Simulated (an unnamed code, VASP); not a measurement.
# InS in two plane-wave programs, part 2 of 2

One calculation is typed for both programs; each brings its own data sets. How far apart do they land? The cell is taken from a series of runs on this material, whose earlier steps may have relaxed, scaled, displaced or heated it; both programs get it as it stands.

VASP 6.6.1 and the unnamed code.

So far: Set-up; VASP: zone-centre phonons, PBEsol.

**2. VASP: zone-centre phonons, PBEsol (continued)**

Level of this step: PBEsol; plane waves and PAW (In_d, S) (VASP).

Numbers of over 12 decimals in the logs are rounded to 6 here.

OUTCAR, selected parts (step 2):

```text
ion  position               nearest neighbor table
   1  0.335  0.670  0.368-   3 2.53   3 2.53   3 2.54   2 2.78
   2  0.335  0.670  0.285-   4 2.53   4 2.53   4 2.54   1 2.78
   3  0.665  0.330  0.402-   1 2.53   1 2.53   1 2.54
   4  0.665  0.330  0.251-   2 2.53   2 2.53   2 2.54

  LATTYP: Found a base centered orthorhombic cell.
 ALAT       =     3.8442011710
 B/A-ratio  =     1.7840123318
 C/A-ratio  =     8.7664506879

 Subroutine GETGRP returns: Found  4 space group operations
 (whereof  2 operations were pure point group operations)

The static configuration has the point symmetry C_1h.
 The point group associated with its full space group is C_2v.

 Found     25 irreducible k-points:

   k-points           NKPTS =     25   k-points in BZ     NKDIM =     25   number of bands    NBANDS=     25

   dimension x,y,z NGX =    28 NGY =   30 NGZ =  250
   dimension x,y,z NGXF=    56 NGYF=   60 NGZF=  500

   ENCUT  =  500.0 eV  36.75 Ry    6.06 a.u.   7.01  7.17 61.44*2*pi/ulx,y,z

   NELECT =      38.0000    total number of electrons

 k-points in reciprocal lattice and weights: Automatic mesh
   0.00000000  0.00000000  0.00000000       0.012
   0.11111111  0.00000000  0.00000000       0.049
   0.22222222  0.00000000  0.00000000       0.049
   0.33333333 -0.00000000  0.00000000       0.049
   0.44444444  0.00000000  0.00000000       0.049
   0.00000000  0.11111111  0.00000000       0.025
   0.11111111  0.11111111  0.00000000       0.049
   0.22222222  0.11111111  0.00000000       0.049
   0.33333333  0.11111111  0.00000000       0.049
[...]
0.00000000  0.44444444  0.00000000       0.025
   0.11111111  0.44444444  0.00000000       0.025

 dipolmoment           0.000000      0.000000     -0.000001 electrons x Angstroem

 average (electrostatic) potential at core
       1-104.0461       2-104.0461       3 -94.5344       4 -94.5343

  Total       -0.4415339     -1.4861233     -0.0244450      0.0000000      0.0000000      0.0000000
  in kB       -1.5924459     -5.3598848     -0.0881640      0.0000000      0.0000000      0.0000000
  external PRESSURE =      -2.3468316 kB  Pullay stress =       0.0000000 kB

  energy-cutoff  :      500.00
  volume of cell :      444.23
      direct lattice vectors                 reciprocal lattice vectors
     3.844201171  0.000000000  0.000000000     0.260132068  0.145812931  0.000000000
    -1.922100585  3.429051148  0.000000000     0.000000000  0.291625863  0.000000000
     0.000000000  0.000000000 33.700000000     0.000000000  0.000000000  0.029673591

 POSITION                                       TOTAL-FORCE (eV/Angst)
 -----------------------------------------------------------------------------------
      0.00000      2.29765     12.39037        -0.000000     -0.000195     -0.010045
      0.00000      2.29765      9.60963        -0.000000     -0.000195      0.010045
      1.92210      1.13140     13.54393         0.000000      0.000195      0.008209
      1.92210      1.13140      8.45607         0.000000      0.000195     -0.008209
 -----------------------------------------------------------------------------------
    total drift:                               -0.000081      0.001123     -0.000246

 Eigenvectors and eigenvalues of the dynamical matrix
 ----------------------------------------------------

   1 f  =    9.572422 THz    60.145300 2PiTHz  319.301624 cm-1    39.588338 meV
             X         Y         Z           dx          dy          dz
      0.000000  2.297649 12.390365    -0.000000    0.012231   -0.113087
      0.000000  2.297649  9.609635    -0.000000   -0.012231   -0.113087
      1.922101  1.131402 13.543926     0.000000   -0.026514    0.697394
      1.922101  1.131402  8.456074     0.000000    0.026514    0.697394

   2 f  =    8.417951 THz    52.891544 2PiTHz  280.792610 cm-1    34.813831 meV
             X         Y         Z           dx          dy          dz
      0.000000  2.297649 12.390365    -0.000000    0.033176   -0.412069
      0.000000  2.297649  9.609635    -0.000000    0.033176    0.412069
      1.922101  1.131402 13.543926     0.000000   -0.062761    0.570228
      1.922101  1.131402  8.456074     0.000000   -0.062761   -0.570228

   3 f  =    7.391849 THz    46.444354 2PiTHz  246.565527 cm-1    30.570215 meV
             X         Y         Z           dx          dy          dz
      0.000000  2.297649 12.390365     0.330621   -0.000000   -0.000000
      0.000000  2.297649  9.609635     0.330621   -0.000000    0.000000
      1.922101  1.131402 13.543926    -0.625052    0.000000    0.000000
      1.922101  1.131402  8.456074    -0.625052    0.000000   -0.000000

   4 f  =    7.334826 THz    46.086068 2PiTHz  244.663444 cm-1    30.334387 meV
             X         Y         Z           dx          dy          dz
      0.000000  2.297649 12.390365    -0.000000   -0.328805   -0.043566
      0.000000  2.297649  9.609635     0.000000   -0.328805    0.043566
      1.922101  1.131402 13.543926     0.000000    0.621966    0.056103
      1.922101  1.131402  8.456074    -0.000000    0.621966   -0.056103

   5 f  =    7.326609 THz    46.034441 2PiTHz  244.389366 cm-1    30.300406 meV
             X         Y         Z           dx          dy          dz
      0.000000  2.297649 12.390365    -0.309267    0.000000    0.000000
      0.000000  2.297649  9.609635     0.309267    0.000000   -0.000000
      1.922101  1.131402 13.543926     0.635889   -0.000000   -0.000000
      1.922101  1.131402  8.456074    -0.635889   -0.000000    0.000000

   6 f  =    7.276121 THz    45.717219 2PiTHz  242.705283 cm-1    30.091606 meV
             X         Y         Z           dx          dy          dz
      0.000000  2.297649 12.390365     0.000000    0.305943   -0.000454
      0.000000  2.297649  9.609635    -0.000000   -0.305943   -0.000454
      1.922101  1.131402 13.543926    -0.000000   -0.636804   -0.029650
      1.922101  1.131402  8.456074     0.000000    0.636804   -0.029650

   7 f  =    4.013671 THz    25.218639 2PiTHz  133.881654 cm-1    16.599202 meV
             X         Y         Z           dx          dy          dz
      0.000000  2.297649 12.390365     0.000000   -0.001589    0.572975
      0.000000  2.297649  9.609635    -0.000000   -0.001589   -0.572975
      1.922101  1.131402 13.543926    -0.000000    0.001918    0.414358
      1.922101  1.131402  8.456074     0.000000    0.001918   -0.414358

   8 f  =    1.279530 THz     8.039525 2PiTHz   42.680533 cm-1     5.291709 meV
             X         Y         Z           dx          dy          dz
      0.000000  2.297649 12.390365    -0.000000    0.637354   -0.003548
      0.000000  2.297649  9.609635     0.000000   -0.637354   -0.003548
      1.922101  1.131402 13.543926    -0.000000    0.306214   -0.000112
      1.922101  1.131402  8.456074     0.000000   -0.306214   -0.000112

   9 f  =    1.268675 THz     7.971317 2PiTHz   42.318427 cm-1     5.246814 meV
             X         Y         Z           dx          dy          dz
      0.000000  2.297649 12.390365     0.635889    0.000000   -0.000000
      0.000000  2.297649  9.609635    -0.635889   -0.000000   -0.000000
      1.922101  1.131402 13.543926     0.309267    0.000000   -0.000000
      1.922101  1.131402  8.456074    -0.309267   -0.000000   -0.000000

  10 f/i=    0.002815 THz     0.017688 2PiTHz    0.093901 cm-1     0.011642 meV
             X         Y         Z           dx          dy          dz
      0.000000  2.297649 12.390365     0.625052    0.000000    0.000000
      0.000000  2.297649  9.609635     0.625052    0.000000   -0.000000
      1.922101  1.131402 13.543926     0.330621    0.000000    0.000000
      1.922101  1.131402  8.456074     0.330621    0.000000   -0.000000

  11 f/i=    0.003091 THz     0.019424 2PiTHz    0.103121 cm-1     0.012785 meV
             X         Y         Z           dx          dy          dz
      0.000000  2.297649 12.390365     0.000000   -0.625127   -0.000411
      0.000000  2.297649  9.609635     0.000000   -0.625127    0.000411
      1.922101  1.131402 13.543926     0.000000   -0.330477   -0.000300
      1.922101  1.131402  8.456074     0.000000   -0.330477    0.000300

  12 f/i=    3.231085 THz    20.301506 2PiTHz  107.777397 cm-1    13.362688 meV
             X         Y         Z           dx          dy          dz
      0.000000  2.297649 12.390365    -0.000000    0.005420    0.697996
      0.000000  2.297649  9.609635    -0.000000   -0.005420    0.697996
      1.922101  1.131402 13.543926    -0.000000   -0.003153    0.112970
      1.922101  1.131402  8.456074    -0.000000    0.003153    0.112970

 ELASTIC MODULI CONTR FROM IONIC RELAXATION (kBar)
 Direction    XX          YY          ZZ          XY          YZ          ZX
 --------------------------------------------------------------------------------
 XX        -117.2424    -73.0737   -135.3393     -0.0000      0.0000      0.0000
 YY         -73.0737   -115.8783   -137.9064      0.0000      0.0000     -0.0000
 ZZ        -135.3393   -137.9064   -335.8544     -0.0000      0.0000     -0.0000
 XY          -0.0000      0.0000     -0.0000    -24.1011     -0.0000      0.0000
 YZ          -0.0000      0.0000      0.0000     -0.0000    -76.6769     -0.0000
 ZX           0.0000     -0.0000     -0.0000      0.0000     -0.0000    -87.1163
 --------------------------------------------------------------------------------

 vacuum level on the upper side and lower side of the slab         2.418         2.418
```

The gap is read on the k-mesh alone, so it is an upper bound where the band edges lie off the mesh. Energies printed during the response cycles are not total energies of the cell. The PAW data sets were made with PBE, which is usual practice but a small mismatch for other functionals.

**3. The unnamed code: zone-centre phonons, PBEsol**

The unnamed code runs on its PAW soft_1 files.

The same cell, functional and mesh now go to the unnamed code, which takes its cutoff from its data sets.

Input file input.yaml:

```yaml
crystal:
  lattice:
    - [3.844201171, 0.0, 0.0]
    - [-1.9221005855, 3.4290511475, 0.0]
    - [0.0, 0.0, 33.7]
  atoms:
    - { symbol: In, position: [0.3350269976, 0.6700539951, 0.3676666219] }
    - { symbol: In, position: [0.3350269976, 0.6700539951, 0.2851523692] }
    - { symbol: S, position: [0.6649730024, 0.3299460049, 0.4018969118] }
    - { symbol: S, position: [0.6649730024, 0.3299460049, 0.2509220793] }
  periodic: [true, true, false]
kpoints:
  mp_grid: { grid: [9, 9, 1] }
hamiltonian:
  xc: pbesol
  pseudopotentials: { kind: paw, paw: { folder: soft_1 }, xc_functional: pbe }
scf:
  occupations: { method: fixed }
output:
  eigenvalues: true
phonons:
  method: dfpt
```

The run is started by

```sh
dft run input.yaml --threads 4 --pin off --max-ram 16384MiB --backend cpu --events-out ev --progress --plain --runs-dir out
```

Output:

```text
Warning: crystal.symmetry: narrowed to the stabiliser of the run's FFT grids — unitary ops 4 → 2. A phonons.method: dfpt run fills in the rows of the dynamical matrix that it does not solve by its symmetry operations, which is exact only for operations that map its FFT grids onto themselves: filled in by any other, the frequencies could depend on the order in which like atoms are typed, or, by more than the grids' own error, on where the crystal sits among the grids' points. Excluded: 2 operations. The run can therefore solve more perturbations, solve them on more k-points, or both, and cost more. [rest of the remark cut]
Engine: dft, aarch64-unknown-linux-gnu
Pseudopotentials: kind: paw
Pseudopotential: In, paw, valence charge 13, recommended cutoff 420 eV (normal), soft_1/In.paw
Pseudopotential: S, paw, valence charge 6, recommended cutoff 420 eV (normal), soft_1/S.paw
Functional definition: PBEsol
  exchange = pbesol_x
  correlation = pbesol_c
Crystal: 4 atoms, lattice volume = 444.232 Å³
Basis set: ecut = 420 eV, 8769 PW (Γ), exchange–correlation on 54×54×480 points (8 copies of the dense FFT grid, shifted against one another)
Bands: 23, of which v1, the nominal top of the filled ones, is band 19 counted from 1 (18 counted from 0)
Symmetry: 4 space group operations
k-points: 25 of 81 (irreducible under 2 space group operations, time reversal used)
Non-local potential: In, projectors of the file, l = 0: 2, l = 1: 2, l = 2: 2, l = 3: 1
Non-local potential: S, projectors of the file, l = 0: 2, l = 1: 2, l = 2: 1
PAW form: soft (Blöchl's): semilocal exchange-correlation on the pseudo side does not see the compensation charge
PAW frozen core: In, regenerated for the run's functional, and the local potential with it (the file was generated under x = pbe(κ = 0.804, μ = 0.219515), c = pbe(β = 0.066725))
PAW frozen core: S, regenerated for the run's functional, and the local potential with it (the file was generated under x = pbe(κ = 0.804, μ = 0.219515), c = pbe(β = 0.066725))
PAW one-centre angular grid: In, 590 points (default); XC on 64 Gauss nodes
PAW one-centre angular grid: S, 110 points (default); XC on 64 Gauss nodes
Initial density: superposition of atomic densities (neutral atoms: chi_scale 0, normalization atom)
Initial wavefunctions: pseudopotential atomic-orbital guess
Functional: x = pbesol(κ = 0.804, μ = 0.123457), c = pbesol(β = 0.046)
SCF iter   1: F=—  HF=-12823.530969 eV  |F-HF|=—  |Δ(HF+E_count)|=         —  Δρ=1.76e-2  dr2=2.74e0  ethr=3.10e-3  ⟨swp⟩=7.5  Hψ=3367  notcnv=0  defer=48
preconditioner: auto → Resta (q_TF=auto, 1.811 Å⁻¹)  ε∞=1.7  [insulator: Δε(μ)=1.831 eV  Ē_g=12.997 eV  n_scr=18 (ndim 8)  ℏωp=10.9 eV  f_vac=0.732  ε∞_Penn≈1.7  vacuum switching on, ρ_ref=1.2e-2 e/Å³]
SCF iter   2: F=—  HF=-12822.899456 eV  |F-HF|=—  |Δ(HF+E_count)|=   6.32e-1  Δρ=9.08e-3  dr2=7.11e-1  ethr=3.10e-3  ⟨swp⟩=5.0  Hψ=1699  notcnv=0  defer=49
SCF iter   3: F=—  HF=-12822.795597 eV  |F-HF|=—  |Δ(HF+E_count)|=   1.04e-1  Δρ=4.60e-3  dr2=1.12e-1  ethr=1.87e-3  ⟨swp⟩=4.4  Hψ=1268  notcnv=0  defer=50
SCF iter   4: F=—  HF=-12822.782820 eV  |F-HF|=—  |Δ(HF+E_count)|=   1.28e-2  Δρ=1.88e-3  dr2=1.48e-2  ethr=2.95e-4  ⟨swp⟩=3.4  Hψ=1231  notcnv=0  defer=50
SCF iter   5: F=—  HF=-12822.781484 eV  |F-HF|=—  |Δ(HF+E_count)|=   1.34e-3  Δρ=3.35e-4  dr2=6.39e-4  ethr=3.89e-5  ⟨swp⟩=2.9  Hψ=1053  notcnv=0  defer=50
SCF iter   6: F=—  HF=-12822.781577 eV  |F-HF|=—  |Δ(HF+E_count)|=   9.30e-5  Δρ=7.25e-5  dr2=1.97e-5  ethr=1.68e-6  ⟨swp⟩=3.2  Hψ=1464  notcnv=0  defer=50
SCF iter   7: F=—  HF=-12822.781587 eV  |F-HF|=—  |Δ(HF+E_count)|=   9.18e-6  Δρ=1.80e-5  dr2=2.17e-6  ethr=5.19e-8  ⟨swp⟩=3.1  Hψ=1323  notcnv=0  defer=50
SCF iter   8: F=—  HF=-12822.781623 eV  |F-HF|=—  |Δ(HF+E_count)|=   3.65e-5  Δρ=5.66e-6  dr2=3.02e-7  ethr=5.72e-9  ⟨swp⟩=3.2  Hψ=1382  notcnv=0  defer=48
SCF iter   9: F=—  HF=-12822.781623 eV  |F-HF|=—  |Δ(HF+E_count)|=   5.85e-8  Δρ=8.31e-7  dr2=4.34e-9  ethr=7.95e-10  ⟨swp⟩=3.4  Hψ=1209  notcnv=0  defer=48
SCF iter  10: F=—  HF=-12822.781623 eV  |F-HF|=—  |Δ(HF+E_count)|=   1.09e-9  Δρ=2.94e-7  dr2=4.37e-10  ethr=1.14e-11  ⟨swp⟩=3.0  Hψ=1504  notcnv=0  defer=48
SCF iter  11: F=-12822.781623 eV  HF=-12822.781623 eV  |F-HF|=6.55e-11  |Δ(HF+E_count)|=  2.00e-11  Δρ=3.74e-8  dr2=5.14e-12  ethr=1.00e-12  ⟨swp⟩=21.6  Hψ=6620  notcnv=0
SCF 1 converged in 11 iterations: F = -12822.781623 eV  dr2 = 5.14e-12
  greatest PAW one-centre occupation: 0.982 electrons in one spin orbital (limit 2), on the In atom at site 0 (counted from 0), in its partial waves of l = 2
DFPT response loops at Γ: preconditioner auto → none (the input reference at scf.mixing.eps_inf says where Resta's filter doesn't serve); β = 0.50; Broyden in place of MSR1
SCF converged after 11 iterations
Free energy (F): -12822.781623 eV
Harris-Foulkes:  -12822.781623 eV  (|F-HF|=6.55e-11)
Internal energy: -12822.781623 eV  (E = F + TS)
E sigma→0 (E₀):  -12822.781623 eV
Fermi energy:    -6.296507 eV
--- Per-component energies (eV) ---
  E_band       = -595.721657
  E_kinetic    = 646.669149
  E_local      = -64472.384213  (includes V_loc(G=0)·N_el)
  E_nonlocal   = 726.736732
  E_hartree    = 31710.077787
  E_xc         = -457.602590
  E_vxc        = -342.059606  (∫ρ·V_xc dr)
  E_paw        = -9461.247722  (= ΣΔE_a)
  E_vpaw       = -574.839594  (= ΣTr[D̂ρ^β])
  E_aug_tail   = 0.000268  (compensation charges beyond the density's cutoff)
  E_ewald      = 28484.373260
  E_core_change = 0.595706  (= ΣΔE_core)
  E_smearing   = -0.000000  (= −TS)
  E_closure    = 0.000000  (closes the sum)
  Σ components = -12822.781623   (vs F -12822.781623, Δ=0.00e0)
--- Band table (eV; the first three rows and the last of 25) ---
  k-point 0: bands = [... 15 lower, -7.2178, -7.1203, -7.0555, -6.4019, -4.6914, -3.3363, -1.0547, -0.8574]
  k-point 1: bands = [... 15 lower, -7.7497, -7.2513, -7.1712, -6.3356, -4.1466, -2.7607, -1.6886, -0.7285]
  k-point 2: bands = [... 15 lower, -8.2290, -7.5556, -7.4421, -6.3605, -3.4653, -2.9229, -1.5275, -1.1197]
  k-point 24: bands = [... 15 lower, -8.8026, -8.6829, -7.9447, -6.6944, -3.2429, -2.9962, -1.9224, -0.9295]
--- Phonons (Γ-DFPT): 12 representative perturbations + reference, on 25 of 81 k-points (Σ response iterations 47) ---
  ASR residual: 5.863e-5 → 0.000e0 eV/Å²; symmetrization residual: 2.328e-5 eV/Å²
  The last average, over the group as it would stand without the narrowing to the FFT grids, took up to 1.160e-5 eV/Å² of the zone centre's force constants
  ASR residual per site (eV/Å²): 5.86e-5 5.76e-5 2.93e-5 3.72e-5
  Γ frequencies (cm⁻¹): 0.00 0.00 0.00 41.82 42.66 133.90 243.46 245.55 245.73 247.62 271.88 280.18
  non-analytic LO–TO correction: not included (Born effective charges unavailable; polar crystals: no LO–TO splitting at Γ)
```

The job ended after 1.8 min (4 threads of Arm Neoverse V1, shared host; peak memory 1.5 GiB).

**4. Differences**

Known differences besides the potentials themselves: fixed occupations in the unnamed code, narrow Gaussian smearing in VASP; the unnamed code cuts the interaction across the vacuum, VASP repeats the sheet with a dipole correction (LDIPOL); the cutoff is 420 eV in the unnamed code and 500 eV in VASP; the unnamed code makes its cores anew for this functional, VASP keeps those of its PBE data sets. Total energies have different zeros and are not compared.

Compared:

```tsv
quantity	unnamed code	VASP	difference
frequency 1 of the sorted lists (cm⁻¹)	0.0	-107.8	+107.8
```

That frequency is where the two lists differ most. Here are all the zone-centre modes by rising frequency (cm⁻¹; imaginary ones negative). Three are rigid translations and should lie at zero:

```tsv
program	modes
unnamed code	0.0, 0.0, 0.0, 41.8, 42.7, 133.9, 243.5, 245.6, 245.7, 247.6, 271.9, 280.2
VASP	-107.8, -0.1, -0.1, 42.3, 42.7, 133.9, 242.7, 244.4, 244.7, 246.6, 280.8, 319.3
```

Not compared: the zone-centre modes one by one (VASP has an acoustic mode far from zero). Where the cell holds vacuum, a pressure given here is an average over it and none of the material.

**5. Outcome**

| Item | Value |
| --- | --- |
| difference in frequency 1 of the sorted lists (zone-centre phonons, PBEsol) | 108 cm⁻¹ |

The difference in frequency 1 of the sorted lists is 108 cm⁻¹ (zone-centre phonons, PBEsol). What causes the difference of the zone-centre phonons, PBEsol pair stays open here. How closely two codes agree says nothing of how well the functional describes the real material.

**A fault in the set-up: the dipole correction in a response run**

The input of VASP's phonon run of InS at PBEsol combines linear response (IBRION = 8) with the dipole correction (LDIPOL). VASP doesn't warn of that, but in this version the combination can spoil the modes that move atoms along the normal. The modes show it: a free slab can be moved in any direction at no cost, so three of them must be zero, yet only two lie within 10 cm⁻¹ of zero.

The rerun leaves the dipole correction out. Changes to INCAR:

```diff
-LDIPOL = .TRUE.
-IDIPOL = 3
-DIPOL = 0.5 0.5 0.326
-LVHAR = .TRUE.
-KPAR = 2
+KPAR = 8
```

KPAR shares the k points among the ranks. The runs side by side:

| run | LDIPOL |
| --- | --- |
| first run | on |
| rerun | off |
| finite displacements | on |

The modes in cm⁻¹, with imaginary ones negative and each column sorted, so that a row need not be the same vibration throughout:

| no. | first run | rerun | finite displacements | unnamed code, unchanged |
| --- | --- | --- | --- | --- |
| 1 | -107.8 | -0.2 | -0.3 | 0.0 |
| 2 | -0.1 | -0.1 | -0.2 | 0.0 |
| 3 | -0.1 | -0.1 | -0.1 | 0.0 |
| 4 | 42.3 | 42.3 | 42.5 | 41.8 |
| 5 | 42.7 | 42.7 | 42.8 | 42.7 |
| 6 | 133.9 | 133.8 | 133.8 | 133.9 |
| 7 | 242.7 | 242.4 | 242.4 | 243.5 |
| 8 | 244.4 | 244.4 | 244.5 | 245.6 |
| 9 | 244.7 | 244.7 | 244.7 | 245.7 |
| 10 | 246.6 | 246.6 | 246.6 | 247.6 |
| 11 | 280.8 | 271.6 | 272.4 | 271.9 |
| 12 | 319.3 | 280.8 | 280.8 | 280.2 |

Finite displacements (IBRION = 6) are an independent check, and do work with the dipole correction. Row by row, the rerun and that check differ by at most 0.8 cm⁻¹. The first run was on 2 MPI ranks of Intel Xeon Platinum 8375C at 2.90GHz (Ice Lake), shared host. The new runs used another build of VASP 6.6.1, on 8 MPI ranks of AMD EPYC (Zen 4) in a virtual machine, shared host.

Row by row, the first run and the rerun differ most at no. 1 (-107.8 against -0.2 cm⁻¹), no. 11 (280.8 against 271.6 cm⁻¹) and no. 12 (319.3 against 280.8 cm⁻¹). Row by row, the rerun and the unnamed code differ by at most 1.2 cm⁻¹. These values supersede the first ones. Other numbers and conclusions above still rest on the first settings, and may be off too.

[Lines on the potential files, build, host, timing and source positions are cut from VASP's logs without a mark.]

[Logs are printed without paths, hosts, clocks, repeated set-up lines and the standing remarks that a program may print on its own settings, such as how far it seeks lower states.]

[Hosts, paths, dates, database ids (printed as entryN), source tags and the programs' standing remarks are cut or masked in the printed files.]

[VASP runs that did not converge can be left out without a line of their own.]
